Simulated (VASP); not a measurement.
# Br (Immm) in VASP: settings compared, part 2 of 5

VASP 6.6.1. Earlier steps stand in the parts before.

## Step 3: Electric field gradients, LDA

INCAR reads:

```
PREC = Accurate ; ENCUT = 300
EDIFF = 1E-7 ; ISMEAR = -1
SIGMA = 0.05 ; LREAL = F
LASPH = T ; NELM = 80
ALGO = Fast ; ISIF = 2
LWAVE = F ; LCHARG = F
GGA = CA ; LEFG = T
```

KPOINTS reads:

```
Automatic mesh
0
Gamma
  6 6 6
```

POSCAR reads:

```
Br
1.0
   -1.2867684050      1.7199972000      3.5779911600
    1.2867684050     -1.7199972000      3.5779911600
    1.2867684050      1.7199972000     -3.5779911600
Br
1
Direct
    0.0000000000      0.0000000000      0.0000000000
```

Potentials or basis: VASP PAW LDA potentials, release 64 (Br).

Launch:

```console
$ cat potpaw_LDA.64/Br/POTCAR > POTCAR
$ mpirun -np 1 vasp_std > vasp.out
```

OUTCAR:

```text
PREC = Accurate
   ENCUT = 300
   EDIFF = 1E-7
   ISMEAR = -1
   LREAL = F
   LASPH = T
   NELM = 80
   ISIF = 2
   GGA = CA

 ion  position               nearest neighbor table
   1  0.000  0.000  0.000-

  LATTYP: Found a body centered orthorhombic cell.
 ALAT       =     2.5735368100
 B/A-ratio  =     1.3366796957
 C/A-ratio  =     2.7806022794

  Lattice vectors:

[... 449 lines left out ...]
    total drift:                                0.000000      0.000000     -0.000000

  FREE ENERGIE OF THE ION-ELECTRON SYSTEM (eV)
  ---------------------------------------------------
  free  energy   TOTEN  =        -1.8607901728 eV

  energy  without entropy=       -1.8486289870  energy(sigma->0) =       -1.85470958

 Electric field gradients (V/A^2)
---------------------------------------------------------------------
 ion       V_xx      V_yy      V_zz      V_xy      V_xz      V_yz
---------------------------------------------------------------------
   1     999.976  -431.408  -568.567    -0.002    -0.002    -0.002
---------------------------------------------------------------------

 Electric field gradients after diagonalization (V/A^2)
 (convention: |V_zz| > |V_xx| > |V_yy|)
----------------------------------------------------------------------
 ion       V_xx      V_yy      V_zz     asymmetry (V_yy - V_xx)/ V_zz
----------------------------------------------------------------------
   1    -568.567  -431.408   999.976       0.137
----------------------------------------------------------------------

           NMR quadrupolar parameters

 Cq : quadrupolar parameter    Cq=e*Q*V_zz/h
 eta: asymmetry parameters     (V_yy - V_xx)/ V_zz
 Q  : nuclear electric quadrupole moment in mb (millibarn)
----------------------------------------------------------------------
 ion       Cq(MHz)       eta       Q (mb)
----------------------------------------------------------------------
   1       2.418       0.137       1.000
----------------------------------------------------------------------
```

OSZICAR:

```text
N       E                     dE             d eps       ncg     rms          rms(c)
DAV:   1     0.160401565658E+02    0.16040E+02   -0.20289E+03   651   0.477E+02
DAV:   2    -0.149538092586E+01   -0.17536E+02   -0.16539E+02   917   0.903E+01
DAV:   3    -0.201374529437E+01   -0.51836E+00   -0.51641E+00   798   0.174E+01
DAV:   4    -0.201519379346E+01   -0.14485E-02   -0.14482E-02   987   0.103E+00
DAV:   5    -0.201519472618E+01   -0.93272E-06   -0.93276E-06   910   0.184E-02    0.457E+00
RMM:   6    -0.190021323026E+01    0.11498E+00   -0.64863E-02   649   0.195E+00    0.281E+00
RMM:   7    -0.186314720163E+01    0.37066E-01   -0.12480E-01   717   0.284E+00    0.843E-01
RMM:   8    -0.188407285544E+01   -0.20926E-01   -0.23140E-02   728   0.145E+00    0.204E+00
RMM:   9    -0.186064849625E+01    0.23424E-01   -0.26895E-02   658   0.122E+00    0.675E-02
RMM:  10    -0.186080876205E+01   -0.16027E-03   -0.16031E-03   737   0.431E-01    0.454E-02
RMM:  11    -0.186079446695E+01    0.14295E-04   -0.90837E-05   797   0.119E-01    0.484E-02
RMM:  12    -0.186079998398E+01   -0.55170E-05   -0.20479E-05   784   0.486E-02    0.433E-02
RMM:  13    -0.186079079821E+01    0.91858E-05   -0.12407E-05   758   0.314E-02    0.181E-02
RMM:  14    -0.186079015736E+01    0.64085E-06   -0.43095E-06   795   0.202E-02    0.130E-03
RMM:  15    -0.186079017283E+01   -0.15472E-07   -0.36546E-07   646   0.668E-03
   1 F= -.18607902E+01 E0= -.18547096E+01  d E =-.121612E-01
```

stdout:

```text
POSCAR found type information on POSCAR Br
 POSCAR found :  1 types and       1 ions
 scaLAPACK will be used
 LDA part: xc-table for (Slater(with rela. corr.)+CA(PZ))
 , standard interpolation
 POSCAR, INCAR and KPOINTS ok, starting setup
 FFT: planning ... GRIDC
 FFT: planning ... GRID_SOFT
 FFT: planning ... GRID
 WAVECAR not read
 entering main loop
ion   1
```

Wall time 4.8 s (1 thread of AMD EPYC 9R45 (Zen 5), shared host); peak memory 0.09 GiB.

What came out:

```
Free energy            : -1.8608 eV
Pressure               : -2.1 GPa
Band gap on the k mesh : none (metal or under the smearing width)
```

Levels at points of the mesh, in eV from the Fermi level:
| k point | band 1 | band 2 | band 3 | band 4 | band 5 | band 6 | band 7 |
| --- | --- | --- | --- | --- | --- | --- | --- |
| (0.00, 0.00, 0.00) | -16.21 | -2.23 | -1.42 | 3.39 | 4.69 | 8.86 | 11.62 |
| (0.50, 0.00, 0.00) | -15.73 | -4.50 | -2.59 | 3.54 | 5.89 | 11.80 | 12.70 |
| (0.00, 0.50, 0.00) | -13.19 | -6.64 | -0.75 | 0.57 | 6.91 | 11.11 | 11.63 |
| (0.50, 0.50, 0.00) | -12.84 | -6.26 | -1.72 | -0.37 | 6.04 | 8.01 | 13.22 |
| (0.50, 0.50, 0.50) | -16.00 | -4.19 | -1.67 | 3.29 | 6.76 | 10.80 | 11.92 |

Electric field gradients, principal values (V/Å²):
```csv
atom,Vxx,Vyy,Vzz
1 Br,-431.408,-568.567,999.976
```

Caveat: the k mesh is coarse (spacing up to 0.51 Å⁻¹), so the values aren't converged; an odd number of electrons without spin polarisation forces a metal; a magnetic or distorted state may lie lower.

## Step 4: Electric field gradients, PBEsol

INCAR reads:

```
PREC = Accurate ; ENCUT = 520
EDIFF = 1E-7 ; ISMEAR = -1
SIGMA = 0.05 ; LREAL = F
LASPH = T ; NELM = 80
ALGO = Fast ; ISIF = 2
LWAVE = F ; LCHARG = F
GGA = PS ; LEFG = T
```

KPOINTS is that of step 3.

POSCAR is that of step 3.

Potentials or basis: VASP PAW PBE potentials, release 64 (Br).

Launch:

```console
$ cat potpaw_PBE.64/Br/POTCAR > POTCAR
$ mpirun -np 1 vasp_std > vasp.out
```

OUTCAR:

```text
PREC = Accurate
   ENCUT = 520
   EDIFF = 1E-7
   ISMEAR = -1
   LREAL = F
   LASPH = T
   NELM = 80
   ISIF = 2
   GGA = PS

 ion  position               nearest neighbor table
   1  0.000  0.000  0.000-

  LATTYP: Found a body centered orthorhombic cell.
 ALAT       =     2.5735368100
 B/A-ratio  =     1.3366796957
 C/A-ratio  =     2.7806022794

  Lattice vectors:

 A1 = (  -1.2867684050,   1.7199972000,   3.5779911600)
 A2 = (   1.2867684050,  -1.7199972000,   3.5779911600)
 A3 = (   1.2867684050,   1.7199972000,  -3.5779911600)

Analysis of symmetry for initial positions (statically):
=====================================================================
 Subroutine PRICEL returns:
 Original cell was already a primitive cell.

 Routine SETGRP: Setting up the symmetry group for a
 body centered orthorhombic supercell.

 Subroutine GETGRP returns: Found  8 space group operations
 (whereof  8 operations were pure point group operations)
 out of a pool of  8 trial point group operations.

The static configuration has the point symmetry D_2h.

Analysis of symmetry for dynamics (positions and initial velocities):
=====================================================================
 Subroutine PRICEL returns:
 Original cell was already a primitive cell.

 Routine SETGRP: Setting up the symmetry group for a
 body centered orthorhombic supercell.

 Subroutine GETGRP returns: Found  8 space group operations
 (whereof  8 operations were pure point group operations)
 out of a pool of  8 trial point group operations.

[... 153 lines left out ...]

 k-point     1 :       0.0000    0.0000    0.0000
  band No.  band energies     occupation
      1     -15.7484      2.00000
      2      -1.7964      2.00000
      3      -0.9688      2.00000
      4       3.9202      0.00000
      5       5.3557      0.00000
      6       9.3981      0.00000
      7      12.1763      0.00000
[... 221 lines left out ...]
 k-point    24 :       0.1667    0.3333    0.1667
  band No.  band energies     occupation
      1     -12.4639      2.00000
      2      -5.8983      2.00000
      3      -0.7718      2.00000
      4      -0.0348      1.99994
      5       7.4540      0.00000
      6       8.5705      0.00000
      7      12.0056      0.00000

 [... further k-points ...]

------------------------ aborting loop because EDIFF is reached ----------------------------------------

  FORCE on cell =-STRESS in cart. coord.  units (eV):
  Direction    XX          YY          ZZ          XY          YZ          ZX
  --------------------------------------------------------------------------------------
  -------------------------------------------------------------------------------------
  Total       -1.0337674      0.5637862     -0.0271361     -0.0000000      0.0000000      0.0000000
  in kB      -52.2884816     28.5165915     -1.3725565     -0.0000000      0.0000000      0.0000000
  external PRESSURE =      -8.3814822 kB  Pullay stress =       0.0000000 kB

 VOLUME and BASIS-vectors are now :
 -----------------------------------------------------------------------------
  energy-cutoff  :      520.00
  volume of cell :       31.68
      direct lattice vectors                 reciprocal lattice vectors
    -1.286768405  1.719997200  3.577991160     0.000000000  0.290698148  0.139743218
     1.286768405 -1.719997200  3.577991160     0.388570312  0.000000000  0.139743218
     1.286768405  1.719997200 -3.577991160     0.388570312  0.290698148  0.000000000

 POSITION                                       TOTAL-FORCE (eV/Angst)
 -----------------------------------------------------------------------------------
      0.00000      0.00000      0.00000         0.000000      0.000000      0.000000
 -----------------------------------------------------------------------------------
    total drift:                               -0.000000      0.000000     -0.000000

  FREE ENERGIE OF THE ION-ELECTRON SYSTEM (eV)
  ---------------------------------------------------
  free  energy   TOTEN  =        -1.6037181728 eV

  energy  without entropy=       -1.5929939154  energy(sigma->0) =       -1.59835604

 Electric field gradients (V/A^2)
---------------------------------------------------------------------
 ion       V_xx      V_yy      V_zz      V_xy      V_xz      V_yz
---------------------------------------------------------------------
   1    1009.145  -446.068  -563.078    -0.001    -0.000    -0.001
---------------------------------------------------------------------

 Electric field gradients after diagonalization (V/A^2)
 (convention: |V_zz| > |V_xx| > |V_yy|)
----------------------------------------------------------------------
 ion       V_xx      V_yy      V_zz     asymmetry (V_yy - V_xx)/ V_zz
----------------------------------------------------------------------
   1    -563.078  -446.068  1009.145       0.116
----------------------------------------------------------------------

           NMR quadrupolar parameters

 Cq : quadrupolar parameter    Cq=e*Q*V_zz/h
 eta: asymmetry parameters     (V_yy - V_xx)/ V_zz
 Q  : nuclear electric quadrupole moment in mb (millibarn)
----------------------------------------------------------------------
 ion       Cq(MHz)       eta       Q (mb)
----------------------------------------------------------------------
   1       2.440       0.116       1.000
----------------------------------------------------------------------
```

Wall time 14 s (1 thread of AMD EPYC 9R45 (Zen 5), shared host); peak memory 0.14 GiB.

Results:

| Item | Value |
| --- | --- |
| Free energy | -1.6037 eV |
| Pressure | -0.8 GPa |
| Band gap on the k mesh | none (metal or under the smearing width) |

Stress tensor (GPa, compression positive):
```
-5.23  0.00  0.00
 0.00  2.85  0.00
 0.00  0.00 -0.14
```

Electric field gradients, principal values (V/Å²):
```tsv
atom	Vxx	Vyy	Vzz
1 Br	-446.068	-563.078	1009.145
```

Caveat: the k mesh is coarse (spacing up to 0.51 Å⁻¹), so the values aren't converged; the PAW data sets were made with another functional, which shifts forces and pressure a little; an odd number of electrons without spin polarisation forces a metal; a magnetic or distorted state may lie lower.

[end of part 2 of 5]
